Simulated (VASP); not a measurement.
# Mg2Re (I4/mmm) in VASP: further runs, part 2 of 2

VASP 6.6.1. The steps go on from the part before.

## Step 3: Single point, PBE

This run uses another cell than the first one, of 18.14 Å³/atom, 1.021 times its volume.

Contents of INCAR:

```
SYSTEM = Mg2Re
ALGO = Fast
EDIFF = 1E-7
ENCUT = 520
GGA = PE
ISIF = 2
ISMEAR = 0
LASPH = .TRUE.
LCHARG = .TRUE.
LELF = .TRUE.
LREAL = .FALSE.
LVHAR = .TRUE.
LWAVE = .FALSE.
NBANDS = 12
NELM = 80
PREC = Accurate
SIGMA = 0.1
```

Contents of KPOINTS:

```
k-points
0
G
  6 6 6
  0 0 0
```

Contents of POSCAR:

```
Mg2Re
1.0
   -2.0241907071      2.0241907071      3.3198809027
    2.0241907071     -2.0241907071      3.3198809027
    2.0241907071      2.0241907071     -3.3198809027
Mg Re
2 1
Direct
    0.5930000000      0.5930000000      0.0000000000
    0.4070000000      0.4070000000      0.0000000000
    0.0000000000      0.0000000000      0.0000000000
```

Potentials or basis: VASP PAW PBE potentials, release 64 (Mg, Re).

Launch:

```bash
$ cat potpaw_PBE.64/Mg/POTCAR potpaw_PBE.64/Re/POTCAR > POTCAR
$ mpirun -np 1 vasp_std > vasp.out
```

Wall time 26 s (1 thread of Intel Xeon Platinum 8559C (Emerald Rapids), shared host); peak memory 0.21 GiB.

The run converged. Its results:

* Free energy: 0.6601 eV
* Pressure: 15.5 GPa
* Largest force: 24.421 eV/Å

Forces in eV/Å, atoms in the order of the input:
```
Mg    0.000   0.000  24.421
Mg    0.000   0.000 -24.421
Re    0.000   0.000   0.000
```

Stress tensor (GPa, compression positive):
```
-21.23   0.00   0.00
  0.00 -21.23   0.00
  0.00   0.00  89.05
```

Levels at points of the mesh, in eV from the Fermi level:
```tsv
k point	band 2	band 3	band 4	band 5	band 6	band 7	band 8	band 9
(0.00, 0.00, 0.00)	-1.37	-1.33	-0.83	-0.83	-0.83	3.34	3.34	6.17
(0.50, 0.00, 0.00)	-3.65	-1.81	-1.74	0.02	0.02	0.44	2.78	4.95
(0.50, 0.50, 0.00)	-2.16	-2.05	-1.06	-0.10	0.15	0.20	0.66	1.55
(0.50, 0.50, 0.50)	-2.60	-2.03	-0.53	-0.41	0.41	0.41	1.36	1.36
```

Caveat: the k points lie up to 0.37 Å⁻¹ apart; spin-orbit coupling is left out, which moves the levels of the heavy elements; forces of over 1 eV/Å act on the atoms, so gaps and moduli don't describe the material at rest.

## Step 4: Relaxation of cell and atoms, PBE

This run uses another cell than the first one, of 18.14 Å³/atom, 1.021 times its volume.

Contents of INCAR:

```
SYSTEM = Mg2Re
PREC     = Accurate       ! precision mode
ENCUT    = 600            ! plane-wave cutoff, eV
EDIFF    = 1E-7           ! SCF threshold, eV
ISMEAR   = 0              ! smearing method
SIGMA    = 0.1            ! smearing width, eV
LREAL    = .False.        ! projectors in reciprocal space
LASPH    = .True.         ! aspherical terms in the spheres
NELM     = 100            ! most SCF steps
ALGO     = Normal         ! electronic algorithm
ISIF     = 3              ! what is computed and relaxed
LWAVE    = .False.        ! write WAVECAR
LCHARG   = .False.        ! write CHGCAR
GGA      = PE             ! functional
IBRION   = 2              ! ionic algorithm
NSW      = 90             ! ionic steps
EDIFFG   = -0.04          ! ionic threshold
```

Contents of KPOINTS:

```
regular mesh
0
Gamma
  6 6 6
  0 0 0
```

POSCAR is that of step 3.

Launch:

```bash
$ cat potpaw_PBE.64/Mg/POTCAR potpaw_PBE.64/Re/POTCAR > POTCAR
$ mpirun -np 1 vasp_std > vasp.out
```

Run time: 4.1 min. Hardware: 1 thread of Intel Xeon Platinum 8559C (Emerald Rapids), shared host; peak memory 0.22 GiB.

The run converged. Its results:

- Free energy: -14.1427 eV
- Relaxed volume: 17.26 Å³/atom
- Relaxed cell: a = 6.938 Å, b = 6.938 Å, c = 6.938 Å, α = 156.80°, β = 156.80°, γ = 33.04°
- Space group after relaxing (to 0.05 Å): I4/mmm (No. 139)
- Energy gained by relaxing: 4933.9 meV/atom
- Ionic steps: 24
- Pressure after relaxing: 0.1 GPa
- Largest force after relaxing: 0.031 eV/Å

Forces on the atoms (eV/Å):
```
Mg   0.000  0.000  0.031
Mg   0.000  0.000 -0.031
Re   0.000  0.000  0.000
```

Stress tensor (GPa, compression positive):
```
 0.24  0.00  0.00
 0.00  0.24  0.00
 0.00  0.00 -0.25
```

Step by step:
```
step  energy change (eV)  largest force (eV/Å)  pressure (GPa)  volume (Å³)
   1              0.0000               24.4204           15.55        54.41
   2             -8.6003                3.7046            8.06        63.23
   3             -8.9406                3.7964            6.61        62.98
   4             -9.3886                3.9185            4.94        62.67
   5            -12.1890                3.4733           -1.42        59.49
   6            -12.3412                0.8377            1.54        57.20
   7            -12.4429                2.8345           -0.79        58.52
   8            -12.4915                2.2900           -0.25        58.06
   9            -13.7078                1.1746           -8.25        57.39
  10            -13.8202                1.1300           -8.62        56.99
  11            -14.0208                1.0345           -8.27        55.92
  12            -14.3068                0.8043           -2.86        52.84
  13            -13.9942                1.8668           32.91        43.77
  14            -14.1826                0.4277            3.23        50.73
  15            -14.3762                0.9924           13.76        47.80
  16            -14.6887                0.6339            6.36        49.89
  17            -14.7877                0.3498            1.53        51.66
  18            -14.7911                0.2889            0.65        52.03
  19            -14.7912                0.2754            0.46        52.12
  20            -14.7948                0.2163           -0.10        52.25
  21            -14.7972                0.1138           -1.04        52.47
  22            -14.8000                0.0824           -0.51        52.13
  23            -14.8011                0.0462            0.07        51.79
  24            -14.8018                0.0307            0.07        51.78
```

Final structure:
```xyz
3
Lattice="-1.3951 1.3951 6.6511 1.3951 -1.3951 6.6511 1.3951 1.3951 -6.6511" Properties=species:S:1:pos:R:3 pbc="T T T"
Mg    0.0000    0.0000    8.7136
Mg    0.0000    0.0000    4.5886
Re    0.0000    0.0000    0.0000
```

Levels at points of the mesh, in eV from the Fermi level:
```
           k point  band 3  band 4  band 5  band 6  band 7  band 8  band 9
(0.00, 0.00, 0.00)   -4.25   -3.91   -1.65    0.71    0.71    2.34    5.27
(0.50, 0.00, 0.00)   -2.57   -2.55   -1.27   -0.20    0.19    1.23    2.24
(0.50, 0.50, 0.00)   -2.83   -0.99    1.24    2.33    2.67    2.78    4.37
(0.50, 0.50, 0.50)   -3.91   -3.70   -0.49    0.71    0.71    2.34    3.42
```

Caveat: the k points lie up to 0.53 Å⁻¹ apart in the final cell; spin-orbit coupling is left out, which moves the levels of the heavy elements.

## Step 5: Single point, PBE

This run uses another cell than the first one, of 18.14 Å³/atom, 1.021 times its volume.

Contents of INCAR:

```
SYSTEM = Mg2Re
ALGO = Normal
EDIFF = 1E-6
ENCUT = 600
GGA = PE
GGA_COMPAT = .FALSE.
ISIF = 2
ISMEAR = 0
LASPH = .TRUE.
LCHARG = .TRUE.
LELF = .TRUE.
LREAL = .FALSE.
LVHAR = .TRUE.
LWAVE = .FALSE.
NBANDS = 24
NELM = 120
PREC = Accurate
SIGMA = 0.1
```

Contents of KPOINTS:

```
k-points
0
G
  6 6 6
  0 0 0
```

POSCAR is that of step 4.

Potentials or basis: VASP PAW PBE potentials, release 64 (Mg_sv, Re_sv_GW).

Launch:

```bash
$ cat potpaw_PBE.64/Mg_sv/POTCAR potpaw_PBE.64/Re_sv_GW/POTCAR > POTCAR
$ mpirun -np 1 vasp_std > vasp.out
```

Run time: 22 s. Hardware: 1 thread of Intel Xeon 6975P-C (Granite Rapids), shared host; peak memory 0.23 GiB.

The run converged. Its results:

```yaml
Free_energy: 3.5099 eV
Pressure: 57.9 GPa
Largest_force: 59.390 eV/Å
```

Forces on the atoms (eV/Å):
```
Mg    0.000   0.000  59.390
Mg    0.000   0.000 -59.390
Re    0.000   0.000   0.000
```

Stress tensor (GPa, compression positive):
```
-21.16   0.00   0.00
  0.00 -21.16   0.00
  0.00   0.00 216.10
```

Levels at points of the mesh, in eV from the Fermi level:
| k point | band 14 | band 15 | band 16 | band 17 | band 18 | band 19 | band 20 | band 21 |
| --- | --- | --- | --- | --- | --- | --- | --- | --- |
| (0.00, 0.00, 0.00) | -1.36 | -1.34 | -0.84 | -0.84 | -0.80 | 3.46 | 3.46 | 5.91 |
| (0.50, 0.00, 0.00) | -3.55 | -1.83 | -1.69 | 0.01 | 0.02 | 0.47 | 2.74 | 4.94 |
| (0.50, 0.50, 0.00) | -2.13 | -2.07 | -1.09 | -0.08 | 0.21 | 0.23 | 0.69 | 1.38 |
| (0.50, 0.50, 0.50) | -2.72 | -2.01 | -0.49 | -0.45 | 0.42 | 0.42 | 1.40 | 1.40 |

Caveat: the k points lie up to 0.37 Å⁻¹ apart; the cutoff is under 1.25 times the usual one of these potentials, so pressure, stress and relaxed cells hold a basis-set (Pulay) error; spin-orbit coupling is left out, which moves the levels of the heavy elements; forces of over 1 eV/Å act on the atoms, so gaps and moduli don't describe the material at rest.

## Step 6: Overview

```csv
task,potentials or basis,cell,cutoff (eV),second run,gap on the mesh (eV),pressure (GPa),largest force (eV/Å)
single point,"VASP PAW PBE potentials, release 64 (Mg, Re)","a = 7.207 Å, angles 157.8, 157.8, 31.6°, 3 atoms",520,-,none,-0.3,-
single point,"VASP PAW PBE potentials, release 64 (Mg, Re)","a = 4.384 Å, angles 125.0, 125.0, 81.5°, 3 atoms",520,-,none,15.5,24.42
relaxation of cell and atoms,"VASP PAW PBE potentials, release 64 (Mg, Re)","relaxed from a = 4.384 Å, angles 125.0, 125.0, 81.5°, 3 atoms",600,-,none,0.1,0.03
single point,"VASP PAW PBE potentials, release 64 (Mg_sv, Re_sv_GW)","a = 4.384 Å, angles 125.0, 125.0, 81.5°, 3 atoms",600,valence_matched,none,57.9,59.39
```

Alike in all rows: level PBE; no spin polarisation; k mesh 6 × 6 × 6; smearing gaussian 0.1 eV.

Caveats: all runs use coarse meshes; spin-orbit coupling is left out, which moves the levels of the heavy elements; forces of over 1 eV/Å act on the atoms, so gaps and moduli don't describe the material at rest (some runs); the cutoff is under 1.25 times the usual one of these potentials, so pressure, stress and relaxed cells hold a basis-set (Pulay) error (some runs).

Total energies depend on the potentials used, so only differences within one code and one set of settings carry meaning.

Refining the calculation:

There is a fault in the input of one of the VASP runs behind these results (Mg2Re, PBE, 6×6×6 mesh, Mg_sv Re_sv_GW). ENCUT = 600 eV leaves little margin over the default cutoff (ENMAX) of the Mg_sv potential. An incomplete basis shows most in the stress, where it acts as a false pressure (Pulay stress), and so also in a relaxed cell. The usual choice for stresses is about 1.3 times the largest ENMAX.

The run was repeated with this line in the INCAR, all else as before:

```
ENCUT = 650
```

|  | first run | second run |
| --- | --- | --- |
| pressure (GPa) | 57.93 | 57.72 |
| largest force on an atom (eV/Å) | 59.390 | 59.376 |

With the change the pressure falls by 0.21 GPa. As far as this setting goes, the second run's values are the better ones. The other settings and the input cell are as before, and weren't tested.

Both runs used VASP 6.6.1, the later one in a build with local bug fixes that don't change this comparison. The second took 66 s on one core of an Intel Xeon Platinum 8375C, on a shared host.
